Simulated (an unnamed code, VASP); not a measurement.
# C (Diamond) in two plane-wave programs

One calculation is typed for both programs; each brings its own data sets. How far apart do they land? The cell is taken from a series of runs on this material, whose earlier steps may have relaxed, scaled, displaced or heated it; both programs get it as it stands.

Main program and level: unnamed code; plane waves, with VASP 6.6.1 beside it; G0W0 gap at PBE0 form with 40 % exact exchange.

## 1. Set-up

It takes space group Fd-3m (No. 227, cubic). Conventional cell: a = 3.567 Å, b = 3.567 Å, c = 3.567 Å, α = 90.00°, β = 90.00°, γ = 90.00°. C has 4 C at 1.54 Å nearest.

As a file:

```xyz
2
Lattice="0.0000 1.7834 1.7834 1.7834 0.0000 1.7834 1.7834 1.7834 0.0000" Properties=species:S:1:pos:R:3 pbc="T T T"
C     0.0000    0.0000    0.0000
C     0.8917    0.8917    0.8917
```

## 2. VASP: G0W0 gap, PBE0 form with 40 % exact exchange

Quasiparticle shifts depend on high empty states and on the cores, so they are the hardest test of two PAW sets.

Lines of VASP's logs that name or quote its potential files are left out.

The run reads the wave functions of an earlier VASP run, which isn't shown here.

File INCAR:

```
SYSTEM = C
PREC = Accurate
ENCUT = 440
ISMEAR = 0
SIGMA = 0.01
LREAL = .FALSE.
LHFCALC = .TRUE.
AEXX = 0.25
GGA = PE
LASPH = .TRUE.
NBANDS = 56
PRECFOCK = Fast
ALGO = EVGW0
NELMGW = 1
ENCUTGW = 150
NOMEGA = 64
NBANDSGW = 16
LWAVE = .FALSE.
LCHARG = .FALSE.
```

File POSCAR:

```
C
1.0
    0.0000000000      1.7833700000      1.7833700000
    1.7833700000      0.0000000000      1.7833700000
    1.7833700000      1.7833700000      0.0000000000
C
2
Direct
    0.0000000000      0.0000000000      0.0000000000
    0.2500000000      0.2500000000      0.2500000000
```

File KPOINTS:

```
Automatic mesh
0
Gamma
10 10 10
0 0 0
```

PAW data sets: C_GW (PBE family, release 64).

Command:

```sh
mpirun -np 8 vasp_std
```

Numbers of over 12 decimals in the logs are rounded to 6 here.

The log of the run:

```text
[banner, memory and clock lines left out]
running    8 mpi-ranks, on    1 nodes
 distrk:  each k-point on    8 cores,    1 groups
 distr:  one band on    1 cores,    8 groups

 POSCAR found type information on POSCAR C
 POSCAR found :  1 types and       2 ions
|                                                                             |
|           W    W    AA    RRRRR   N    N  II  N    N   GGGG   !!!           |
|           W    W   A  A   R    R  NN   N  II  NN   N  G    G  !!!           |
|           W    W  A    A  R    R  N N  N  II  N N  N  G       !!!           |
|           W WW W  AAAAAA  RRRRR   N  N N  II  N  N N  G  GGG   !            |
|           WW  WW  A    A  R   R   N   NN  II  N   NN  G    G                |
|           W    W  A    A  R    R  N    N  II  N    N   GGGG   !!!           |
|                                                                             |
|     For optimal performance we recommend to set                             |
|       NCORE = 2 up to number-of-cores-per-socket                            |
|     NCORE specifies how many cores store one orbital (NPAR=cpu/NCORE).      |
|     This setting can greatly improve the performance of VASP for DFT.       |
|     The default, NCORE=1 might be grossly inefficient on modern             |
|     multi-core architectures or massively parallel machines. Do your [...]  |
|     Unfortunately you need to use the default for GW and RPA                |
|     calculations (for HF NCORE is supported but not extensively tested      |
|     yet).                                                                   |
|                                                                             |

|                                                                             |
|           W    W    AA    RRRRR   N    N  II  N    N   GGGG   !!!           |
|           W    W   A  A   R    R  NN   N  II  NN   N  G    G  !!!           |
|           W    W  A    A  R    R  N N  N  II  N N  N  G       !!!           |
|           W WW W  AAAAAA  RRRRR   N  N N  II  N  N N  G  GGG   !            |
|           WW  WW  A    A  R   R   N   NN  II  N   NN  G    G                |
|           W    W  A    A  R    R  N    N  II  N    N   GGGG   !!!           |
|                                                                             |
|     The default for ENCUTGWSOFT is different in this version of VASP.       |
|     please manually set ENCUTGWSOFT =150 in the INCAR file.                 |
|                                                                             |

 LDA part: xc-table for (Slater+PW92), standard interpolation
 found WAVECAR, reading the header
 POSCAR, INCAR and KPOINTS ok, starting setup
 FFT: planning ... GRIDC
 FFT: planning ... GRID_SOFT
 FFT: planning ... GRID
 reading WAVECAR
 the WAVECAR file was read successfully
 initial charge from wavefunction

 The Fermi energy was updated, please check that it is located mid-gap
 values below the HOMO (VB) or above the LUMO (CB) will cause erroneous energies
 E-fermi :  11.8047

 calculate exact exchange contribution
 the WAVEDER file was read successfully
energies w=
    0.000    0.000    0.923    0.000    1.843    0.000    2.760    0.000
    3.670    0.000    4.572    0.000    5.466    0.000    6.349    0.000
    7.221    0.000    8.081    0.000    8.930    0.000    9.766    0.000
   10.592    0.000   11.406    0.000   12.209    0.000   13.004    0.000
   13.790    0.000   14.569    0.000   15.343    0.000   16.112    0.000
   16.878    0.000   17.643    0.000   18.408    0.000   19.175    0.000
   19.947    0.000   20.725    0.000   21.511    0.000   22.308    0.000
   23.117    0.000   23.942    0.000   24.786    0.000   25.651    0.000
   26.542    0.000   27.461    0.000   28.413    0.000   29.403    0.000
   30.436    0.000   31.518    0.000   32.657    0.000   33.859    0.000
   35.135    0.000   36.494    0.000   37.950    0.000   39.516    0.000
   41.212    0.000   43.056    0.000   45.077    0.000   47.304    0.000
   49.775    0.000   52.540    0.000   55.659    0.000   59.208    0.000
   63.291    0.000   68.042    0.000   73.644    0.000   80.351    0.000
   88.527    0.000   98.714    0.000  111.748    0.000  129.004    0.000
  152.897    0.000  188.108    0.000  245.052    0.000  352.537    0.000
 responsefunction array rank=      64
 LDA part: xc-table for (Slater+PW92), standard interpolation

 allocating   8 responsefunctions rank=    64
[...]
performed       2364000 updates of chi_q(r,r)
 total number of BLAS operations         59.18 Gflops
NQ=   4    0.3000    0.0000    0.0000,
|.........|.........|.........|.........|.........|.........|.........|.........
 performed       3296000 updates of chi_q(r,r)
 total number of BLAS operations         74.96 Gflops
NQ=   5    0.4000    0.0000    0.0000,
|.........|.........|.........|.........|.........|.........|.........|.........
 performed       4228000 updates of chi_q(r,r)
 total number of BLAS operations         90.73 Gflops
NQ=   6    0.5000    0.0000    0.0000,
|.........|.........|.........|.........|.........|.........|.........|.........
 performed       4973000 updates of chi_q(r,r)
[...]
|.........|.........|.........|.........|.........|.........|.........|.........
 performed      24458000 updates of chi_q(r,r)
 total number of BLAS operations        483.63 Gflops
NQ=  20   -0.4000    0.2000    0.0000,
|.........|.........|.........|.........|.........|.........|.........|.........
 performed      26099000 updates of chi_q(r,r)
 total number of BLAS operations        510.23 Gflops
NQ=  21   -0.3000    0.2000    0.0000,
|.........|.........|.........|.........|.........|.........|.........|.........
 performed      27740000 updates of chi_q(r,r)
 total number of BLAS operations        539.24 Gflops
NQ=  22   -0.2000    0.2000    0.0000,
|.........|.........|.........|.........|.........|.........|.........|.........
 performed      29023000 updates of chi_q(r,r)
 total number of BLAS operations        561.92 Gflops
NQ=  23    0.3000    0.3000    0.0000,
|.........|.........|.........|.........|.........|.........|.........|.........
 performed      29919000 updates of chi_q(r,r)
 total number of BLAS operations        581.31 Gflops
NQ=  24    0.4000    0.3000    0.0000,
|.........|.........|.........|.........|.........|.........|.........|.........
 performed      31560000 updates of chi_q(r,r)
 total number of BLAS operations        611.57 Gflops
NQ=  25    0.5000    0.3000    0.0000,
|.........|.........|.........|.........|.........|.........|.........|.........
 performed      33201000 updates of chi_q(r,r)
 total number of BLAS operations        639.36 Gflops
NQ=  26   -0.4000    0.3000    0.0000,
|.........|.........|.........|.........|.........|.........|.........|.........
 performed      34842000 updates of chi_q(r,r)
 total number of BLAS operations        672.19 Gflops
NQ=  27   -0.3000    0.3000    0.0000,
|.........|.........|.........|.........|.........|.........|.........|.........
 performed      36125000 updates of chi_q(r,r)
 total number of BLAS operations        693.92 Gflops
NQ=  28    0.4000    0.4000    0.0000,
|.........|.........|.........|.........|.........|.........|.........|.........
 performed      37021000 updates of chi_q(r,r)
 total number of BLAS operations        707.80 Gflops
NQ=  29    0.5000    0.4000    0.0000,
|.........|.........|.........|.........|.........|.........|.........|.........
 performed      38662000 updates of chi_q(r,r)
 total number of BLAS operations        730.97 Gflops
NQ=  30   -0.4000    0.4000    0.0000,
|.........|.........|.........|.........|.........|.........|.........|.........
 performed      39945000 updates of chi_q(r,r)
 total number of BLAS operations        754.62 Gflops
NQ=  31    0.5000    0.5000    0.0000,
|.........|.........|.........|.........|.........|.........|.........|.........
 performed      40610000 updates of chi_q(r,r)
 total number of BLAS operations        763.13 Gflops
NQ=  32    0.3000    0.2000    0.1000,
|.........|.........|.........|.........|.........|.........|.........|.........
 performed      42445000 updates of chi_q(r,r)
 total number of BLAS operations        798.39 Gflops
NQ=  33    0.4000    0.2000    0.1000,
|.........|.........|.........|.........|.........|.........|.........|.........
 performed      44653000 updates of chi_q(r,r)
 total number of BLAS operations        840.80 Gflops
NQ=  34    0.5000    0.2000    0.1000,
|.........|.........|.........|.........|.........|.........|.........|.........
 performed      46861000 updates of chi_q(r,r)
 total number of BLAS operations        881.49 Gflops
NQ=  35   -0.4000    0.2000    0.1000,
|.........|.........|.........|.........|.........|.........|.........|.........
 performed      48581000 updates of chi_q(r,r)
 total number of BLAS operations        908.14 Gflops
NQ=  36    0.4000    0.3000    0.1000,
|.........|.........|.........|.........|.........|.........|.........|.........
 performed      50416000 updates of chi_q(r,r)
 total number of BLAS operations        941.97 Gflops
NQ=  37    0.5000    0.3000    0.1000,
|.........|.........|.........|.........|.........|.........|.........|.........
 performed      52624000 updates of chi_q(r,r)
 total number of BLAS operations        980.99 Gflops
NQ=  38   -0.4000    0.3000    0.1000,
|.........|.........|.........|.........|.........|.........|.........|.........
 performed      54832000 updates of chi_q(r,r)
 total number of BLAS operations       1016.76 Gflops
NQ=  39   -0.3000    0.3000    0.1000,
|.........|.........|.........|.........|.........|.........|.........|.........
 performed      57040000 updates of chi_q(r,r)
 total number of BLAS operations       1052.53 Gflops
NQ=  40   -0.2000    0.3000    0.1000,
|.........|.........|.........|.........|.........|.........|.........|.........
 performed      58760000 updates of chi_q(r,r)
 total number of BLAS operations       1081.66 Gflops
NQ=  41    0.5000    0.4000    0.1000,
|.........|.........|.........|.........|.........|.........|.........|.........
 performed      60595000 updates of chi_q(r,r)
 total number of BLAS operations       1112.72 Gflops
NQ=  42   -0.4000    0.4000    0.1000,
|.........|.........|.........|.........|.........|.........|.........|.........
 performed      62803000 updates of chi_q(r,r)
 total number of BLAS operations       1151.74 Gflops
NQ=  43   -0.3000    0.4000    0.1000,
|.........|.........|.........|.........|.........|.........|.........|.........
 performed      64523000 updates of chi_q(r,r)
 total number of BLAS operations       1184.79 Gflops
NQ=  44   -0.4000    0.5000    0.1000,
|.........|.........|.........|.........|.........|.........|.........|.........
 performed      65809000 updates of chi_q(r,r)
 total number of BLAS operations       1202.95 Gflops
NQ=  45   -0.4000    0.4000    0.2000,
|.........|.........|.........|.........|.........|.........|.........|.........
 performed      67644000 updates of chi_q(r,r)
 total number of BLAS operations       1238.20 Gflops
NQ=  46   -0.3000    0.4000    0.2000,
|.........|.........|.........|.........|.........|.........|.........|.........
 performed      69364000 updates of chi_q(r,r)
 total number of BLAS operations       1267.33 Gflops
NQ=  47   -0.3000    0.5000    0.2000,
|.........|.........|.........|.........|.........|.........|.........|.........
 performed      70650000 updates of chi_q(r,r)
 total number of BLAS operations       1289.11 Gflops
 resolving degeneracies of screened two electron integrals

 calculate QP shifts <psi_nk| G(iteration)W_0 |psi_nk>: iteration 1
 entering main loop
```

Hardware: 8 MPI ranks of Intel Xeon Platinum 8488C (Sapphire Rapids), shared host.

Parts of OUTCAR (step 2):

```text
ion  position               nearest neighbor table
   1  0.000  0.000  0.000-   2 1.54   2 1.54   2 1.54   2 1.54
   2  0.250  0.250  0.250-   1 1.54   1 1.54   1 1.54   1 1.54

  LATTYP: Found a face centered cubic cell.
 ALAT       =     3.5667400000

 Subroutine GETGRP returns: Found 48 space group operations
 (whereof 24 operations were pure point group operations)

The static configuration has the point symmetry T_d .
 The point group associated with its full space group is O_h .

 Found     47 irreducible k-points:

   k-points           NKPTS =     47   k-points in BZ     NKDIM =   1000   number of bands    NBANDS=     56

   dimension x,y,z NGX =    18 NGY =   18 NGZ =   18
   dimension x,y,z NGXF=    36 NGYF=   36 NGZF=   36

   ENCUT  =  440.0 eV  32.34 Ry    5.69 a.u.   4.31  4.31  4.31*2*pi/ulx,y,z

   NELECT =       8.0000    total number of electrons

  energy-cutoff  :      440.00
  volume of cell :       11.34
      direct lattice vectors                 reciprocal lattice vectors
     0.000000000  1.783370000  1.783370000    -0.280368067  0.280368067  0.280368067
     1.783370000  0.000000000  1.783370000     0.280368067 -0.280368067  0.280368067
     1.783370000  1.783370000  0.000000000     0.280368067  0.280368067 -0.280368067

 k-points in reciprocal lattice and weights: Automatic mesh
   0.00000000  0.00000000  0.00000000       0.001
   0.10000000  0.00000000  0.00000000       0.008
   0.20000000  0.00000000  0.00000000       0.008
   0.30000000  0.00000000  0.00000000       0.008
   0.40000000  0.00000000  0.00000000       0.008
   0.50000000  0.00000000  0.00000000       0.004
   0.10000000  0.10000000  0.00000000       0.006
   0.20000000  0.10000000  0.00000000       0.024
   0.30000000  0.10000000  0.00000000       0.024
[...]
-0.30000000  0.40000000  0.20000000       0.024
  -0.30000000  0.50000000  0.20000000       0.012

 E-fermi :  11.8047

 QP shifts <psi_nk| G(iteration)W_0 |psi_nk>: iteration 1
 for sc-GW calculations column KS-energies equals QP-energies in previous step
 and V_xc(KS)=  KS-energies - (<T + V_ion + V_H > + <T+V_H+V_ion>^1  + <V_x>^1)
 k-point   1 :       0.0000    0.0000    0.0000
  band No.  KS-energies  QP-energies   sigma(KS)   V_xc(KS)     V^pw_x(r,r')   Z            occupation Imag(sigma)
      1     -14.8163     -14.3634     -17.2925     -17.8730     -25.4463       0.7800       2.0000       1.1550
      2       8.7704       8.9244     -17.5248     -17.7056     -19.1876       0.8520       2.0000       0.0441
      3       8.7704       8.9244     -17.5248     -17.7056     -19.1876       0.8520       2.0000       0.0441
      4       8.7704       8.9244     -17.5248     -17.7056     -19.1876       0.8520       2.0000       0.0441
      5      16.4771      16.8118     -13.8842     -14.2783      -9.2808       0.8494       0.0000      -0.0672
      6      16.4771      16.8118     -13.8842     -14.2783      -9.2808       0.8494       0.0000      -0.0672
      7      16.4771      16.8118     -13.8842     -14.2783      -9.2808       0.8494       0.0000      -0.0672
      8      24.7942      24.7949     -14.5019     -14.5027      -7.7104       0.8047       0.0000      -0.1445
    ...

 k-point   2 :       0.1000    0.0000    0.0000
  band No.  KS-energies  QP-energies   sigma(KS)   V_xc(KS)     V^pw_x(r,r')   Z            occupation Imag(sigma)
      1     -14.5171     -14.0639     -17.2873     -17.8691     -25.3768       0.7791       2.0000       1.1211
      2       6.9593       7.0890     -17.3175     -17.4707     -19.3439       0.8467       2.0000       0.0515
      3       8.2951       8.4489     -17.4531     -17.6339     -19.2058       0.8510       2.0000       0.0458
      4       8.2951       8.4489     -17.4531     -17.6339     -19.2058       0.8510       2.0000       0.0458
      5      17.1124      17.4447     -13.9469     -14.3390      -9.2020       0.8474       0.0000      -0.0703
      6      17.1124      17.4447     -13.9469     -14.3390      -9.2020       0.8474       0.0000      -0.0703
      7      17.4553      17.7504     -14.0441     -14.3923      -9.2938       0.8473       0.0000      -0.0711
      8      25.0559      25.0683     -14.3868     -14.4022      -7.5434       0.8030       0.0000      -0.1480
    ...

 k-point   3 :       0.2000    0.0000    0.0000
  band No.  KS-energies  QP-energies   sigma(KS)   V_xc(KS)     V^pw_x(r,r')   Z            occupation Imag(sigma)
      1     -13.6242     -13.1754     -17.2831     -17.8607     -25.1722       0.7770       2.0000       1.0181
      2       3.4109       3.4999     -17.2192     -17.3261     -20.1696       0.8327       2.0000       0.0759
      3       7.3330       7.4826     -17.4006     -17.5771     -19.3929       0.8478       2.0000       0.0504
      4       7.3330       7.4826     -17.4006     -17.5771     -19.3929       0.8478       2.0000       0.0504
      5      18.3507      18.6768     -13.9272     -14.3135      -8.8641       0.8442       0.0000      -0.0779
      6      18.3507      18.6768     -13.9272     -14.3135      -8.8641       0.8442       0.0000      -0.0779
      7      18.7296      18.9370     -14.0708     -14.3167      -9.0006       0.8436       0.0000      -0.0794
      8      25.7711      25.8042     -13.9601     -14.0014      -6.9822       0.8028       0.0000      -0.1596
    ...

 k-point   4 :       0.3000    0.0000    0.0000
  band No.  KS-energies  QP-energies   sigma(KS)   V_xc(KS)     V^pw_x(r,r')   Z            occupation Imag(sigma)
      1     -12.1598     -11.7313     -17.3088     -17.8614     -24.8509       0.7753       2.0000       0.8510
      2      -0.3541      -0.2615     -17.1725     -17.2863     -21.1598       0.8135       2.0000       0.1178
      3       6.4550       6.5962     -17.4206     -17.5877     -19.6623       0.8449       2.0000       0.0553
      4       6.4550       6.5962     -17.4206     -17.5877     -19.6623       0.8449       2.0000       0.0553
      5      19.2364      19.5417     -13.7050     -14.0671      -8.4228       0.8429       0.0000      -0.0834
      6      19.2364      19.5417     -13.7050     -14.0671      -8.4228       0.8429       0.0000      -0.0834
      7      19.4444      19.5674     -14.0816     -14.2278      -8.8005       0.8419       0.0000      -0.0851
      8      26.5990      26.6158     -13.1478     -13.1687      -6.0662       0.8047       0.0000      -0.1732
    ...

[... 4 further parts left out ...]
```

## Correction: the share of exact exchange, and the frequency grid

The two programs did not start from the same functional. The comparison was meant to have 40 % exact exchange, as the headings say and as the unnamed code was given, but the INCAR of VASP's run of step 2 has AEXX = 0.25. That is a valid input, so VASP had no reason to object, and the first comparison says nothing about the programs. The ground state, the empty bands and the GW step all have to be run again with the right share.

The frequency grid is coarse too. The input set NOMEGA = 64 and nothing else about the grid, which reaches 353 eV with a spacing of 0.83 eV near 10 eV. Unless CSHIFT is set, fewer frequencies also mean a wider broadening of the response, and a wide broadening shifts the quasiparticle levels.

The rerun takes more frequencies, sets the end of the grid's dense part (OMEGAMAX), and fixes CSHIFT so that grid and broadening can be tested one at a time. After a fresh ground state and empty bands, the GW step runs with these changes:

```diff
-AEXX = 0.25
+AEXX = 0.4
-NOMEGA = 64
+NOMEGA = 384
+MAXMEM = 1400
+OMEGAMAX = 30
+CSHIFT = 0.2
```

MAXMEM only caps each rank's memory. The series that tests it:

| run | NOMEGA | OMEGAMAX (eV) | CSHIFT (eV) | spacing near 10 eV (eV) | gap (eV) |
| --- | --- | --- | --- | --- | --- |
| first run | 64 | default | default | 0.83 | 5.934 |
| with AEXX mended | 64 | default | default | 0.88 | 6.245 |
| test | 192 | 30 | 0.4 | 0.31 | 6.244 |
| test | 192 | 30 | 0.2 | 0.31 | 6.238 |
| rerun | 384 | 30 | 0.2 | 0.15 | 6.239 |

Doubling the grid from 192 to 384 points moves the gap by 1 meV. Halving the broadening from 0.4 to 0.2 eV moves it by 6 meV. That leaves about 0.02 eV of doubt from the frequency integration. The first run was on 8 MPI ranks of Intel Xeon Platinum 8488C (Sapphire Rapids), shared host. The new runs used another build of VASP 6.6.1, on 14 MPI ranks of AMD EPYC (Zen 4) in a virtual machine, shared host.

The quasiparticle gap on this mesh is 6.24 eV, not 5.93 eV: the first set-up put it 0.31 eV (5 %) too low. The smallest direct gap goes from 7.89 to 8.22 eV. The reruns keep the bands, response cutoff and k mesh of the first, so they say nothing about convergence in those.

(Continued in part 2 of 2.)

[Lines on the potential files, build, host, timing and source positions are cut from VASP's logs without a mark.]

[Logs are printed without paths, hosts, clocks, repeated set-up lines and the standing remarks that a program may print on its own settings, such as how far it seeks lower states.]

[Hosts, paths, dates, database ids (printed as entryN), source tags and the programs' standing remarks are cut or masked in the printed files.]
